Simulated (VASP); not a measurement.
Input of a VASP 6.6.1 run:

File POSCAR:

```
PbS
1.0
    0.0000000000      3.3009774971      3.3009774971
    3.3009774971      0.0000000000      3.3009774971
    3.3009774971      3.3009774971      0.0000000000
Pb S
1 1
Direct
    0.0000000000      0.0000000000      0.0000000000
    0.2500000000      0.2500000000      0.2500000000
```

The input INCAR.step1:

```
SYSTEM = PbS
ALGO     = Normal         ! electronic algorithm
EDIFF    = 1E-8           ! SCF threshold, eV
ENCUT    = 500            ! plane-wave cutoff, eV
GGA      = PE             ! functional
ISMEAR   = 0              ! smearing method
LASPH    = .TRUE.         ! aspherical terms in the spheres
LCHARG   = .FALSE.        ! write CHGCAR
LREAL    = .FALSE.        ! projectors in reciprocal space
LWAVE    = .TRUE.         ! write WAVECAR
NELM     = 60             ! most SCF steps
PREC     = Accurate       ! precision mode
SIGMA    = 0.01           ! smearing width, eV
```

INCAR.step2

```
SYSTEM = PbS
ALGO     = Exact          ! electronic algorithm
EDIFF    = 1E-8           ! SCF threshold, eV
ENCUT    = 500            ! plane-wave cutoff, eV
GGA      = PE             ! functional
ISMEAR   = 0              ! smearing method
ISTART   = 1            
LASPH    = .TRUE.         ! aspherical terms in the spheres
LCHARG   = .FALSE.        ! write CHGCAR
LOPTICS  = .TRUE.         ! frequency-dependent dielectric function
LREAL    = .FALSE.        ! projectors in reciprocal space
LWAVE    = .TRUE.         ! write WAVECAR
NBANDS   = 51             ! bands
NELM     = 1              ! most SCF steps
PREC     = Accurate       ! precision mode
SIGMA    = 0.01           ! smearing width, eV
```

INCAR.step3

```
SYSTEM = PbS
ALGO     = EVGW0          ! electronic algorithm
EDIFF    = 1E-8           ! SCF threshold, eV
ENCUT    = 500            ! plane-wave cutoff, eV
ENCUTGW  = 60.0           ! cutoff of the response function
GGA      = PE             ! functional
ISMEAR   = 0              ! smearing method
ISTART   = 1            
LASPH    = .TRUE.         ! aspherical terms in the spheres
LCHARG   = .FALSE.        ! write CHGCAR
LREAL    = .FALSE.        ! projectors in reciprocal space
LWAVE    = .FALSE.        ! write WAVECAR
NBANDS   = 51             ! bands
NBANDSGW = 19           
NELMGW   = 1            
NOMEGA   = 48             ! frequency points
PREC     = Accurate       ! precision mode
PRECFOCK = Fast         
SIGMA    = 0.01           ! smearing width, eV
```

Contents of KPOINTS:

```
k-points
0
G
  2 2 2
  0 0 0
```

Potentials or basis: VASP PAW PBE potentials, release 64 (Pb_d_GW, S_GW).

Run with:

```console
$ cat potpaw_PBE.64/Pb_d_GW/POTCAR potpaw_PBE.64/S_GW/POTCAR > POTCAR
$ cp INCAR.step1 INCAR
$ mpirun -np 1 vasp_std > vasp.out
$ cp INCAR.step2 INCAR
$ mpirun -np 1 vasp_std > vasp.out
$ cp INCAR.step3 INCAR
$ mpirun -np 1 vasp_std > vasp.out
```

Problem. Predict the quasiparticle gap.

Solution. 2.67 eV.

Problem. Estimate the least direct quasiparticle gap.

Solution. 2.67 eV.

Problem. Predict the band gap of the starting levels on the mesh.

Solution. 1.30 eV.

Problem. What does it give for the least direct gap of the starting levels on the mesh?

Solution. 1.30 eV.

Caveat: the k points lie up to 0.82 Å⁻¹ apart, too coarse for converged energies, forces and pressures; screening cutoff and mesh are small and nothing is extrapolated, so the quasiparticle values aren't converged; the structure was generated, so it needn't be the stable form of PbS; spin-orbit coupling is left out, which moves the levels of the heavy elements.

A second look at the settings:

The output of the VASP run above holds a warning:

```
Automatic setting of frequency mesh for GW failed. Frequency mesh
properly not suitable for determining QP energies. Consider
increasing number of kpoints.
```

The frequency grid, with NOMEGA = 48 and OMEGAMAX left to VASP, is too coarse for a Kohn–Sham gap of 1.30 eV. The warning speaks of k-points, but it appears when OMEGAMAX/NOMEGA is more than about half the Kohn–Sham gap, and a denser frequency grid ends it on the same k mesh.

The run was repeated with these lines in the INCAR, all else as before:

```
NOMEGA = 96
OMEGAMAX = 30
```

The warning no longer appears. A third run, with NOMEGA = 192, tests whether that is enough.

|  | first run | second run | third run |
| --- | --- | --- | --- |
| quasiparticle gap (eV) | 2.67 | 1.81 | 1.79 |

The coarse grid made the gap 0.86 eV wider than the second run's. Refining further moves it by only 0.02 eV, so about 1.79 eV is the value to keep from these settings. The k mesh, the bands and the response cutoff are unchanged, so this says nothing about their convergence.

All runs used VASP 6.6.1, the later ones in a build with local bug fixes that don't change this comparison. The second took 43 s on one core of an Intel Xeon 6975P-C, on a shared host.
